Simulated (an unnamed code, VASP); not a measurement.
## Ti15O32 (V_Ti): VASP beside the unnamed code

Aim: how closely do two programs agree when they are given the same cell, functional and k mesh? The structure shown is the end of the unnamed-code relaxation below.

Calculated with the unnamed code; plane waves, with VASP 6.6.1 beside it; LDA.

## 1. Starting point

The cell holds 47 atoms: 15 Ti and 32 O. Cell: a = 7.478 Å, b = 7.478 Å, c = 9.458 Å, α = 90.0°, β = 90.0°, γ = 90.0°. It derives from TiO2 (TiO2 (I4_1/amd)). Nearest the centre at fractional (0.750, 0.250, 0.500): O45 at 1.92 Å, O16 at 1.95 Å, O32 at 1.96 Å, O37 at 2.18 Å, O35 at 2.31 Å, O39 at 2.46 Å, Ti10 at 2.86 Å, Ti3 at 2.87 Å.

Coordinates:

```xyz
47
Lattice="7.4781 0.0000 0.0000 0.0000 7.4781 0.0000 0.0000 0.0000 9.4576" Properties=species:S:1:pos:R:3 pbc="T T T"
Ti    0.0143    0.0130    0.0286
Ti    1.8630    1.8566    4.6732
Ti    7.4412    1.8631    2.5144
Ti    1.8643    0.0027    7.0864
Ti    7.4550    3.7237    9.4494
Ti    1.8745    5.6048    4.7309
Ti    0.0178    5.6020    2.3477
Ti    1.8626    3.7310    7.0666
Ti    3.7304    0.0253    0.0399
Ti    3.7939    1.8768    2.5217
Ti    5.6046    0.1386    7.1814
Ti    3.7560    3.7331    9.4407
Ti    5.6132    5.4447    4.6467
Ti    3.7258    5.6168    2.3526
Ti    5.6015    3.6800    6.9766
O     0.0280    1.7544    4.2879
O     1.8710    0.0343    9.1087
O     0.0080    0.0033    1.9906
O     1.8587    1.8659    6.7104
O     0.0098    1.8775    0.3023
O     1.8742    7.4583    5.1388
O     0.0163    7.4543    7.5296
O     1.8752    1.9516    2.6773
O     0.0211    5.5682    4.3000
O     1.8619    3.6927    9.0541
O     7.4692    3.7371    1.9723
O     1.8601    5.6065    6.6981
O     0.0599    5.6067    0.3911
O     1.8693    3.7312    5.1192
O     7.4632    3.8135    7.4619
O     1.8737    5.6211    2.7327
O     3.7020    1.7830    4.2966
O     5.6077    7.4355    9.1522
O     3.7477    0.0130    1.9952
O     5.5905    1.8897    7.0356
O     3.7245    1.8861    0.3106
O     5.6794    7.2514    5.3178
O     3.7212    7.4652    7.5230
O     5.6128    1.9313    2.2664
O     3.7294    5.5718    4.3048
O     5.6018    3.7944    9.1025
O     3.7426    3.7450    1.9842
O     5.5595    5.6775    6.6953
O     3.6800    5.6143    0.3981
O     5.6387    3.7399    5.1598
O     3.7365    3.8187    7.4693
O     5.6136    5.5924    2.7058
```

## 2. The unnamed code: relaxation, LDA

The unnamed code runs on its default PAW (the set named soft_2) files.

This run makes the geometry at which the two programs are then compared.

The input, input.yaml:

```yaml
crystal:
  lattice:
    - [3.73903267, 0.0, 0.0]
    - [0.0, 3.73903267, 0.0]
    - [0.0, 0.0, 9.45758532]
  atoms:
    - { symbol: Ti, position: [0.0, 0.0, 0.0] }
    - { symbol: Ti, position: [0.5, 0.5, 0.5] }
    - { symbol: Ti, position: [0.0, 0.5, 0.25] }
    - { symbol: Ti, position: [0.5, 0.0, 0.75] }
    - { symbol: O, position: [0.0, 0.5, 0.45794644] }
    - { symbol: O, position: [0.5, 0.0, 0.95794644] }
    - { symbol: O, position: [0.0, 0.0, 0.20794644] }
    - { symbol: O, position: [0.5, 0.5, 0.70794644] }
    - { symbol: O, position: [0.0, 0.5, 0.04205356] }
    - { symbol: O, position: [0.5, 0.0, 0.54205356] }
    - { symbol: O, position: [0.0, 0.0, 0.79205356] }
    - { symbol: O, position: [0.5, 0.5, 0.29205356] }
  supercell: [2, 2, 1]
  defects: [{ vacancy: 25 }]
basis:
  ecutwfc: 420
  xc_grid: 2
hamiltonian:
  xc: lda
kpoints:
  mp_grid: { grid: [1, 1, 1], shift: [0.25, 0.25, 0.25] }
magnetization:
  spin_polarized: true
  initial_magnetization: 2
  spin_locking: { lock_magnetization: hard }
scf:
  occupations: { method: fixed }
  max_iter: 100
output:
  forces: true
  charged_corrections:
    epsilon: [6.87, 6.87, 6.27]
    static_epsilon: [53.34, 53.34, 27.44]
relax:
  f_tol: 0.02
  max_steps: 80
  random_displacement: { amplitude: 0.05, seed: 8669 }
checkpoint:
  write: "../q0_M2.relax.run"
  compress: false
  write_wavefunctions: true
  write_every: 100000
```

On the command line:

```sh
dft run input.yaml --threads 4 --pin off --max-ram 6594MiB --backend cpu --events-out ev --progress --plain --runs-dir out
```

Numbers of over 12 decimals in the logs are rounded to 6 here.

The log of the run:

```text
Engine: dft, aarch64-unknown-linux-gnu
Pseudopotentials: kind: paw
Pseudopotential: Ti, paw, valence charge 12, recommended cutoff 420 eV (normal), Ti.paw
Pseudopotential: O, paw, valence charge 6, recommended cutoff 420 eV (normal), O.paw
Functional definition: SPW92
[... 11 lines left out ...]
PAW frozen core: O, regenerated for the run's functional, and the local potential with it (the file was generated under x = pbe(κ = 0.804, μ = 0.219515), c = pbe(β = 0.066725))
PAW one-centre angular grid: Ti, 590 points (default); XC on 64 Gauss nodes
PAW one-centre angular grid: O, 110 points (default); XC on 64 Gauss nodes
Initial density: superposition of atomic densities (chi_scale 0.1, normalization cell, long waves kept (reshape's long-wave potential 0.47 eV rms))
Starting moments: Σ|m| = 2 μB on 47 of 47 sites
Initial wavefunctions: pseudopotential atomic-orbital guess
Functional: x = slater, c = lda
SCF iter   1: F=—  HF=-54586.869075 eV  |F-HF|=—  |Δ(HF+E_count)|=         —  Δρ=5.34e-2 (↑4.15e-2 ↓5.34e-2)  dr2=8.10e1  dr2_m=3.84e-1  M=2.000 μB ∫|m|=2.055 μB  β_m=0.30  ethr=3.10e-3  ⟨swp⟩=4.0  Hψ=1430  notcnv=0  defer=86
preconditioner: auto → Resta (q_TF=auto, 2.573 Å⁻¹)  ε∞=8.2  [insulator: Δε(μ)=0.059 eV  Ē_g=9.580 eV  n_scr=138 (ndim 8)  ℏωp=25.6 eV  f_vac=0.000  ε∞_Penn≈8.2]
spin=Collinear: Resta preconditioning applied to the charge; magnetization (m = ρ↑ − ρ↓) channel mixes plain (no charge-response kernel on spin).
SCF iter   2: F=—  HF=-54578.552340 eV  |F-HF|=—  |Δ(HF+E_count)|=    8.32e0  Δρ=2.79e-2 (↑2.78e-2 ↓2.79e-2)  dr2=1.90e1  dr2_m=3.81e-1  M=2.000 μB ∫|m|=2.073 μB  β_m=0.33  ethr=3.10e-3  ⟨swp⟩=3.0  Hψ=714  notcnv=0  defer=90
SCF iter   3: F=—  HF=-54578.172207 eV  |F-HF|=—  |Δ(HF+E_count)|=   3.80e-1  Δρ=3.83e-2 (↑2.62e-2 ↓3.83e-2)  dr2=3.18e1  dr2_m=5.55e-1  M=2.000 μB ∫|m|=2.150 μB  β_m=0.33  ethr=3.10e-3  ⟨swp⟩=2.5  Hψ=699  notcnv=0  defer=92
SCF iter   4: F=—  HF=-54576.628346 eV  |F-HF|=—  |Δ(HF+E_count)|=    1.54e0  Δρ=3.02e-2 (↑2.13e-2 ↓3.02e-2)  dr2=2.05e1  dr2_m=3.19e-1  M=2.000 μB ∫|m|=2.177 μB  β_m=0.30  ethr=3.10e-3  ⟨swp⟩=2.0  Hψ=592  notcnv=0  defer=90
SCF iter   5: F=—  HF=-54575.896523 eV  |F-HF|=—  |Δ(HF+E_count)|=   7.32e-1  Δρ=2.75e-2 (↑1.85e-2 ↓2.75e-2)  dr2=1.43e1  dr2_m=2.35e-1  M=2.000 μB ∫|m|=2.197 μB  β_m=0.23  ethr=3.10e-3  ⟨swp⟩=2.0  Hψ=509  notcnv=0  defer=91
SCF iter   6: F=—  HF=-54574.985865 eV  |F-HF|=—  |Δ(HF+E_count)|=   9.11e-1  Δρ=1.83e-2 (↑1.18e-2 ↓1.83e-2)  dr2=5.75e0  dr2_m=1.95e-1  M=2.000 μB ∫|m|=2.466 μB  β_m=0.62  ethr=3.10e-3  ⟨swp⟩=2.0  Hψ=388  notcnv=0  defer=89
SCF iter   7: F=—  HF=-54575.600359 eV  |F-HF|=—  |Δ(HF+E_count)|=   6.14e-1  Δρ=3.77e-2 (↑1.58e-2 ↓3.77e-2)  dr2=1.90e1  dr2_m=7.93e-1  M=2.000 μB ∫|m|=2.345 μB  β_m=0.42  ethr=1.55e-3  ⟨swp⟩=3.0  Hψ=700  notcnv=0  defer=90  recentre
SCF iter   8: F=—  HF=-54574.808182 eV  |F-HF|=—  |Δ(HF+E_count)|=   7.92e-1  Δρ=1.68e-2 (↑1.28e-2 ↓1.68e-2)  dr2=5.35e0  dr2_m=2.06e-1  M=2.000 μB ∫|m|=2.337 μB  β_m=0.40  ethr=1.55e-3  ⟨swp⟩=2.0  Hψ=583  notcnv=0  defer=89
SCF iter   9: F=—  HF=-54574.663244 eV  |F-HF|=—  |Δ(HF+E_count)|=   1.45e-1  Δρ=1.21e-2 (↑8.60e-3 ↓1.21e-2)  dr2=2.11e0  dr2_m=1.79e-1  M=2.000 μB ∫|m|=2.408 μB  β_m=0.43  ethr=1.44e-3  ⟨swp⟩=1.5  Hψ=503  notcnv=0  defer=88
SCF iter  10: F=—  HF=-54574.701297 eV  |F-HF|=—  |Δ(HF+E_count)|=   3.81e-2  Δρ=1.39e-2 (↑1.04e-2 ↓1.39e-2)  dr2=2.59e0  dr2_m=2.23e-1  M=2.000 μB ∫|m|=3.205 μB  β_m=0.39  ethr=5.68e-4  ⟨swp⟩=2.0  Hψ=396  notcnv=0  defer=91
SCF iter  11: F=—  HF=-54574.721055 eV  |F-HF|=—  |Δ(HF+E_count)|=   1.98e-2  Δρ=1.24e-2 (↑7.14e-3 ↓1.24e-2)  dr2=1.05e0  dr2_m=3.12e-1  M=2.000 μB ∫|m|=3.301 μB  β_m=0.32  ethr=5.68e-4  ⟨swp⟩=2.0  Hψ=398  notcnv=0  defer=88
SCF iter  12: F=—  HF=-54574.743969 eV  |F-HF|=—  |Δ(HF+E_count)|=   2.29e-2  Δρ=1.25e-2 (↑6.50e-3 ↓1.25e-2)  dr2=6.85e-1  dr2_m=3.19e-1  M=2.000 μB ∫|m|=3.431 μB  β_m=0.28  ethr=2.82e-4  ⟨swp⟩=2.0  Hψ=506  notcnv=0  defer=91
[...]
atom  45  O     -0.00063743     0.00064508     0.00048188
  atom  46  O     -0.00290955    -0.00114931     0.00042276
  atom  47  O     -0.00286180     0.00077150     0.00296960
  max |Σ_I F_I| component: 3.46e-5 eV/Å
--- Band table (eV) ---
  k-point 0 ↑: bands = [... 182 lower, 6.2854, 6.3431, 6.3837, 6.4308, 6.5354, 6.7398, 9.5076, 9.6068, ... 44 higher]
  k-point 0 ↓: bands = [... 182 lower, 6.3985, 6.4672, 6.5498, 6.7217, 6.7622, 7.3981, 9.5137, 9.6136, ... 44 higher]
--- Relaxed structure (20 steps of the walk, 16 accepted, 0 SCFs on fresh bases) ---
  F+E_penalty+E_count = -54576.83852932 eV   max|allowed force component| = 9.412e-3 eV/Å
  atoms:
    - { symbol: Ti, position: [0.00190875, 0.00174087, 0.00302715] }
    - { symbol: Ti, position: [0.249133, 0.248273, 0.494123] }
    - { symbol: Ti, position: [-0.00492844, 0.249142, 0.265859] }
    - { symbol: Ti, position: [0.249299, 0.000360528, 0.749278] }
    - { symbol: O, position: [0.00374123, 0.234606, 0.453383] }
    - { symbol: O, position: [0.250200, 0.00458569, 0.963113] }
    - { symbol: O, position: [0.00107221, 0.000442419, 0.210481] }
    - { symbol: O, position: [0.248548, 0.249519, 0.709524] }
    - { symbol: O, position: [0.00131691, 0.251064, 0.031963] }
    - { symbol: O, position: [0.250623, -0.00264417, 0.543357] }
    - { symbol: O, position: [0.00217794, -0.00318071, 0.796147] }
    - { symbol: O, position: [0.250761, 0.260971, 0.283080] }
    - { symbol: Ti, position: [-0.00308849, 0.497944, -0.00086614] }
    - { symbol: Ti, position: [0.250672, 0.749502, 0.500221] }
    - { symbol: Ti, position: [0.00238435, 0.749124, 0.248239] }
    - { symbol: Ti, position: [0.249078, 0.498932, 0.747191] }
    - { symbol: O, position: [0.00281645, 0.744598, 0.454664] }
    - { symbol: O, position: [0.248988, 0.493809, 0.957339] }
    - { symbol: O, position: [-0.00118039, 0.499737, 0.208546] }
    - { symbol: O, position: [0.248747, 0.749724, 0.708222] }
    - { symbol: O, position: [0.00800873, 0.749755, 0.041357] }
    - { symbol: O, position: [0.249975, 0.498959, 0.541277] }
    - { symbol: O, position: [-0.00198326, 0.509961, 0.788986] }
    - { symbol: O, position: [0.250558, 0.751683, 0.288944] }
    - { symbol: Ti, position: [0.498850, 0.00338143, 0.00422033] }
    - { symbol: Ti, position: [0.507340, 0.250970, 0.266631] }
    - { symbol: Ti, position: [0.749478, 0.018528, 0.759329] }
    - { symbol: O, position: [0.495051, 0.238432, 0.454303] }
    - { symbol: O, position: [0.749888, -0.00569498, 0.967711] }
    - { symbol: O, position: [0.501161, 0.0017442, 0.210964] }
    - { symbol: O, position: [0.747592, 0.252693, 0.743906] }
    - { symbol: O, position: [0.498055, 0.252224, 0.032839] }
    - { symbol: O, position: [0.759471, -0.030305, 0.562280] }
    - { symbol: O, position: [0.497618, -0.00171877, 0.795447] }
    - { symbol: O, position: [0.750569, 0.258265, 0.239635] }
    - { symbol: Ti, position: [0.502267, 0.499208, -0.00178785] }
    - { symbol: Ti, position: [0.750627, 0.728087, 0.491320] }
    - { symbol: Ti, position: [0.498233, 0.751109, 0.248751] }
    - { symbol: Ti, position: [0.749063, 0.492106, 0.737668] }
    - { symbol: O, position: [0.498716, 0.745079, 0.455166] }
    - { symbol: O, position: [0.749097, 0.507402, 0.962450] }
    - { symbol: O, position: [0.500478, 0.500794, 0.209796] }
    - { symbol: O, position: [0.743438, 0.759219, 0.707926] }
    - { symbol: O, position: [0.492110, 0.750770, 0.042090] }
    - { symbol: O, position: [0.754038, 0.500113, 0.545569] }
    - { symbol: O, position: [0.499663, 0.510653, 0.789768] }
    - { symbol: O, position: [0.750678, 0.747839, 0.286098] }
```

Elapsed: 4.8 min, on 4 threads of Arm Neoverse V2, shared host; peak memory 1.6 GiB.

## 3. VASP: single point, LDA, pair 1

The same cell, functional (in two slightly different forms) and mesh now go to VASP, with its own data sets.

Lines of VASP's logs that name or quote its potential files are left out.

The input, INCAR:

```
SYSTEM = Ti15O32
PREC = Accurate
ENCUT = 520
EDIFF = 1E-06
NELM = 200
ISMEAR = 0
SIGMA = 0.01
LREAL = Auto
ALGO = Normal
GGA = PW92
NBANDS = 224
ISPIN = 2
MAGMOM = 0.01 -0.01 -0.01 -0.01 0.01 -0 -0.01 -0.01 0.01 -0.01 -0.02 0.01 -0.02 -0.01 -0 0.04 -0.06 0.08 0.05 -0.13 0.02 0.03 0.06 0.03 -0.06 0.1 0.01 -0.01 0.02 0.08 0.05 0.03 -0.03 0.06 0.04 -0.13 0.64 0.06 0.08 0.01 -0.04 0.15 0.51 -0 0.05 0.06 0.08
LASPH = .TRUE.
LMAXMIX = 4
LORBIT = 11
LWAVE = .FALSE.
LCHARG = .FALSE.
ISIF = 2
ISYM = 0
NUPDOWN = 2
GGA_COMPAT = .FALSE.
NCORE = 2
```

The input, POSCAR:

```
Ti15O32
1.0
    7.4780653400      0.0000000000      0.0000000000
    0.0000000000      7.4780653400      0.0000000000
    0.0000000000      0.0000000000      9.4575853200
Ti O
15 32
Direct
    0.0019087510      0.0017408713      0.0030271471
    0.2491330169      0.2482725560      0.4941233220
    0.9950715554      0.2491419165      0.2658594779
    0.2492992072      0.0003605275      0.7492777597
    0.9969115145      0.4979435946      0.9991338604
    0.2506722536      0.7495017720      0.5002212022
    0.0023843537      0.7491236053      0.2482389655
    0.2490781820      0.4989319063      0.7471914060
    0.4988504433      0.0033814332      0.0042203275
    0.5073396774      0.2509697240      0.2666312197
    0.7494776306      0.0185278888      0.7593293480
    0.5022674842      0.4992080056      0.9982121492
    0.7506267268      0.7280867634      0.4913200737
    0.4982332525      0.7511088353      0.2487511924
    0.7490627722      0.4921061097      0.7376684637
    0.0037412284      0.2346061737      0.4533828472
    0.2502004791      0.0045856940      0.9631127536
    0.0010722083      0.0004424194      0.2104805841
    0.2485476741      0.2495192307      0.7095242537
    0.0013169058      0.2510636065      0.0319626474
    0.2506232956      0.9973558303      0.5433569056
    0.0021779406      0.9968192900      0.7961468066
    0.2507611152      0.2609713138      0.2830799821
    0.0028164504      0.7445983882      0.4546643386
    0.2489881151      0.4938087345      0.9573389736
    0.9988196058      0.4997367956      0.2085461225
    0.2487468164      0.7497239440      0.7082219824
    0.0080087331      0.7497548508      0.0413565257
    0.2499747874      0.4989588560      0.5412768019
    0.9980167382      0.5099606622      0.7889858563
    0.2505584337      0.7516825505      0.2889443071
    0.4950509214      0.2384315527      0.4543030053
    0.7498880656      0.9943050162      0.9677114656
    0.5011610227      0.0017442017      0.2109636375
    0.7475915947      0.2526933117      0.7439063122
    0.4980545933      0.2522240036      0.0328389453
    0.7594713449      0.9696954856      0.5622795388
    0.4976182548      0.9982812300      0.7954473883
    0.7505691347      0.2582650088      0.2396345381
    0.4987163994      0.7450792371      0.4551663553
    0.7490974332      0.5074021659      0.9624498657
    0.5004781464      0.5007943209      0.2097964266
    0.7434378906      0.7592190466      0.7079258496
    0.4921097384      0.7507701895      0.0420897285
    0.7540377511      0.5001125953      0.5455688025
    0.4996634887      0.5106527496      0.7897676585
    0.7506781194      0.7478385474      0.2860984605
```

The input, KPOINTS:

```
Points of the shifted mesh
1
Reciprocal
 0.2500000000  0.2500000000  0.2500000000 1
```

PAW data sets: Ti_sv and O (LDA family, release 64).

On the command line:

```sh
mpirun -np 8 vasp_std
```

The log of the run:

```text
[banner, memory and clock lines left out]
running    8 mpi-ranks, on    1 nodes
[...]
|                                                                             |
|               ----> ADVICE to this user running VASP <----                  |
|                                                                             |
|     You enforced a specific xc type in the INCAR file but a different       |
|     [... a line on the potential file left out ...]
|     I HOPE YOU KNOW WHAT YOU ARE DOING!                                     |
|                                                                             |

 LDA part: xc-table for (Slater(with rela. corr.)+PW92), standard interpolation
 POSCAR, INCAR and KPOINTS ok, starting setup
[...]
entering main loop
       N       E                     dE             d eps       ncg     rms          rms(c)
DAV:   1     0.624176518561E+04    0.62418E+04   -0.18015E+05   896   0.194E+03
DAV:   2     0.880128216888E+03   -0.53616E+04   -0.51143E+04   896   0.616E+02
DAV:   3    -0.430689340346E+03   -0.13108E+04   -0.12679E+04  1072   0.268E+02
DAV:   4    -0.553375807175E+03   -0.12269E+03   -0.12184E+03  1264   0.897E+01
[...]
DAV:   8    -0.447916414199E+03    0.45987E+00   -0.35035E+01  1328   0.145E+01    0.178E+01
DAV:   9    -0.447212963134E+03    0.70345E+00   -0.28551E+01  1352   0.126E+01    0.127E+01
DAV:  10    -0.446041406007E+03    0.11716E+01   -0.88706E+00  1312   0.697E+00    0.777E+00
[... 109 further cycles ...]
DAV: 120    -0.445694561606E+03    0.29337E-04   -0.10372E-05   584   0.417E-03    0.155E-01
DAV: 121    -0.445693977138E+03    0.58447E-03   -0.35600E-03  1160   0.776E-02    0.181E-01
DAV: 122    -0.445694106672E+03   -0.12953E-03   -0.17232E-04   984   0.264E-02    0.167E-01
DAV: 123    -0.445694170809E+03   -0.64137E-04   -0.52961E-05  1064   0.106E-02    0.165E-01
[...]
DAV: 127    -0.445694783071E+03    0.11625E-04   -0.25424E-05   904   0.123E-02    0.155E-01
DAV: 128    -0.445694759264E+03    0.23807E-04   -0.82052E-06   624   0.432E-03    0.155E-01
DAV: 129    -0.445694759435E+03   -0.17131E-06   -0.44020E-07   496   0.196E-03
   1 F= -.44569476E+03 E0= -.44569476E+03  d E =-.938133E-10  mag=     2.0000
```

Hardware: 8 MPI ranks of Intel Xeon 6975P-C (Granite Rapids), shared host.

Parts of OUTCAR (step 3):

```text
  Total        8.1625755      8.4424400      4.0899582      1.0334689      0.5226082      0.1130053
  in kB       24.7274318     25.5752439     12.3899819      3.1307558      1.5831716      0.3423344
  external PRESSURE =      20.8975526 kB  Pullay stress =       0.0000000 kB

 POSITION                                       TOTAL-FORCE (eV/Angst)
 -----------------------------------------------------------------------------------
      0.01427      0.01302      0.02863        -0.026267      0.012000      0.040902
      1.86303      1.85660      4.67321        -0.051681     -0.001955     -0.007885
      7.44121      1.86310      2.51439         0.205329      0.010803     -0.174130
      1.86428      0.00270      7.08636         0.047248      0.026597      0.047839
      7.45497      3.72365      9.44939         0.014146      0.003190     -0.051984
      1.87454      5.60482      4.73088         0.027960     -0.034760     -0.080950
      0.01783      5.60200      2.34774        -0.010606     -0.043009      0.028568
      1.86262      3.73105      7.06663        -0.218843     -0.030744      0.090052
      3.73044      0.02529      0.03991         0.014086     -0.016994      0.017228
      3.79392      1.87677      2.52169        -0.178270     -0.025660     -0.178824
      5.60464      0.13855      7.18142        -0.053609     -0.418368     -0.276170
      3.75599      3.73311      9.44068        -0.047000      0.009503      0.136501
      5.61324      5.44468      4.64670         0.005141      0.261411      0.127304
      3.72582      5.61684      2.35259         0.022436      0.027476      0.005407
[...]
-----------------------------------------------------------------------------------
    total drift:                                0.019231     -0.004707      0.054584

  FREE ENERGIE OF THE ION-ELECTRON SYSTEM (eV)
  ---------------------------------------------------
  free  energy   TOTEN  =      -445.6947594354 eV

  energy  without entropy=     -445.6947594353  energy(sigma->0) =     -445.69475944

 magnetization (x)
# of ion       s       p       d       tot
------------------------------------------
    1       -0.001  -0.001  -0.012  -0.014
    2       -0.000   0.002   0.002   0.004
    3       -0.001  -0.001  -0.026  -0.028
    4        0.000   0.000   0.005   0.006
    5       -0.001  -0.001  -0.015  -0.017
    6       -0.000   0.000   0.000   0.000
    7       -0.001  -0.001  -0.013  -0.015
    8        0.000   0.001   0.005   0.006
    9       -0.000  -0.001  -0.010  -0.011
   10       -0.001  -0.002  -0.027  -0.030
   11       -0.000   0.002  -0.011  -0.010
   12       -0.001  -0.001  -0.011  -0.013
   13       -0.001   0.001  -0.010  -0.011
[...]
--------------------------------------------------
tot          0.025   1.785  -0.132   1.678

[... 3 further parts left out ...]
[key lines of the parts left out:]
E-fermi :   2.8391
```

The run ends at a pressure of 2.09 GPa, with forces up to 0.50 eV/Å.

## A fault in the set-up: the electronic cycle stopped too early

The electronic cycle of VASP's single point in step 3 ended like this:

```text
DAV: 127    -0.445694783071E+03    0.11625E-04   -0.25424E-05   904   0.123E-02    0.155E-01
DAV: 128    -0.445694759264E+03    0.23807E-04   -0.82052E-06   624   0.432E-03    0.155E-01
DAV: 129    -0.445694759435E+03   -0.17131E-06   -0.44020E-07   496   0.196E-03
```

It met EDIFF = 1e-06 eV while the density's residual, rms(c) in the last column, was still 0.015. EDIFF only tests the change in energy from one step to the next, and that can pause while the density is still moving.

The rerun has a tighter EDIFF. Gentler mixing helps it to converge. Changes to INCAR:

```diff
-EDIFF = 1E-06
+EDIFF = 1E-09
-NELM = 200
+NELM = 500
+AMIN = 0.01
+AMIX = 0.1
+BMIX = 1
+AMIX_MAG = 0.4
+BMIX_MAG = 1
```

Started by `mpirun -np 8 vasp_std`, it ends with:

```text
DAV:  32    -0.445779971321E+03   -0.30996E-08   -0.26759E-08  1160   0.495E-04    0.494E-04
DAV:  33    -0.445779971324E+03   -0.31141E-08   -0.84045E-09  1024   0.278E-04    0.309E-04
DAV:  34    -0.445779971324E+03   -0.17462E-09   -0.49348E-09   808   0.243E-04
   1 F= -.44577997E+03 E0= -.44577997E+03  d E =-.127147E-14  mag=     2.0000
```

Before and after:

| run | EDIFF (eV) | last rms(c) | energy (eV) | pressure (GPa) | moment of the cell (μB) | largest force (eV/Å) |
| --- | --- | --- | --- | --- | --- | --- |
| first run | 1e-06 | 1.5e-02 | -445.6948 | 2.09 | 2.000 | 0.504 |
| test | 1e-08 | 1.8e-04 | -445.7800 | 2.18 | 2.000 | 0.181 |
| rerun | 1e-09 | 3.1e-05 | -445.7800 | 2.18 | 2.000 | 0.181 |

The last step of the series changes these results by at most 0.0001 eV, 0.01 GPa, 0.001 μB and 0.001 eV/Å, which is about how well the rerun is converged in this setting. The first run was on 8 MPI ranks of Intel Xeon 6975P-C (Granite Rapids), shared host. The new runs used another build of VASP 6.6.1, on 8 MPI ranks of AMD EPYC (Zen 4) in a virtual machine, shared host.

The largest force goes from 0.504 to 0.181 eV/Å (-64.1 %). Single force components change by up to 0.330 eV/Å. These values supersede the first ones. Other numbers and conclusions above still rest on the first settings, and may be off too.

(Part 1 of 3 ends here.)

[Lines on the potential files, build, host, timing and source positions are cut from VASP's logs without a mark.]

[Logs are printed without paths, hosts, clocks, repeated set-up lines and the standing remarks that a program may print on its own settings, such as how far it seeks lower states.]

[Hosts, paths, dates, database ids (printed as entryN), source tags and the programs' standing remarks are cut or masked in the printed files.]
